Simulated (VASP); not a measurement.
Set up this calculation in VASP 6.6.1, as the native input.

| Item | Value |
| --- | --- |
| Task | single point |
| Functional | PBE |
| Potentials or basis | VASP PAW PBE potentials, release 64 (Mg_sv, Si, N) |
| Cutoff | 600 eV |
| k mesh | 16 × 16 × 12 |
| Occupations | gaussian, width 0.1 eV |
| Spin | no spin polarisation |
| Dipole correction | no |
| Further INCAR settings | ALGO = Normal; EDIFF = 1e-06; NBANDS = 16 |

The structure of MgSiN lies in POSCAR:

```
MgSiN
1.0
    3.0669793163      0.0000000000      0.0000000000
    0.0000000000      3.0669793163      0.0000000000
    0.0000000000      0.0000000000      3.8247606258
Mg Si N
1 1 1
Direct
    0.0000000000      0.0000000000      0.0000000000
    0.5000000000      0.5000000000      0.5000000000
    0.5000000000      0.5000000000      0.0000000000
```

These files were run (other wordings do the same):

INCAR

```
PREC = Accurate ; ENCUT = 600
EDIFF = 1E-6 ; ISMEAR = 0
SIGMA = 0.1 ; LREAL = F
LASPH = T ; NELM = 120
ALGO = Normal ; ISIF = 2
LWAVE = F ; LCHARG = F
GGA = PE ; NBANDS = 16
GGA_COMPAT = F
```

KPOINTS

```
regular mesh
0
Gamma
  16 16 12
```

Potentials or basis: VASP PAW PBE potentials, release 64 (Mg_sv, Si, N).

Command:

```sh
$ cat potpaw_PBE.64/Mg_sv/POTCAR potpaw_PBE.64/Si/POTCAR potpaw_PBE.64/N/POTCAR > POTCAR
$ mpirun -np 1 vasp_std > vasp.out
```

Results of the run:

| Property | Result |
| --- | --- |
| Pressure | -0.1 GPa |

Caveat: the cutoff is under 1.25 times the usual one of these potentials, so pressure, stress and relaxed cells hold a basis-set (Pulay) error.

Run time: 3.9 min on 1 thread of AMD EPYC 9R45 (Zen 5), on a shared host, peak memory 0.31 GiB.

Follow-up:

There is a fault in the input of the VASP run above. ENCUT = 600 eV leaves little margin over the default cutoff (ENMAX) of the Mg_sv potential. An incomplete basis shows most in the stress, where it acts as a false pressure (Pulay stress), and so also in a relaxed cell. The usual choice for stresses is about 1.3 times the largest ENMAX.

So the calculation was run again with this line in the INCAR, and nothing else changed:

```
ENCUT = 650
```

|  | first run | second run |
| --- | --- | --- |
| pressure (GPa) | -0.10 | -0.27 |

Here the changes are small in absolute terms, which could only be known by checking.

Both runs used VASP 6.6.1, the later one in a build with local bug fixes that don't change this comparison. The second took 79 s on one core of an Intel Xeon 6975P-C, on a shared host.
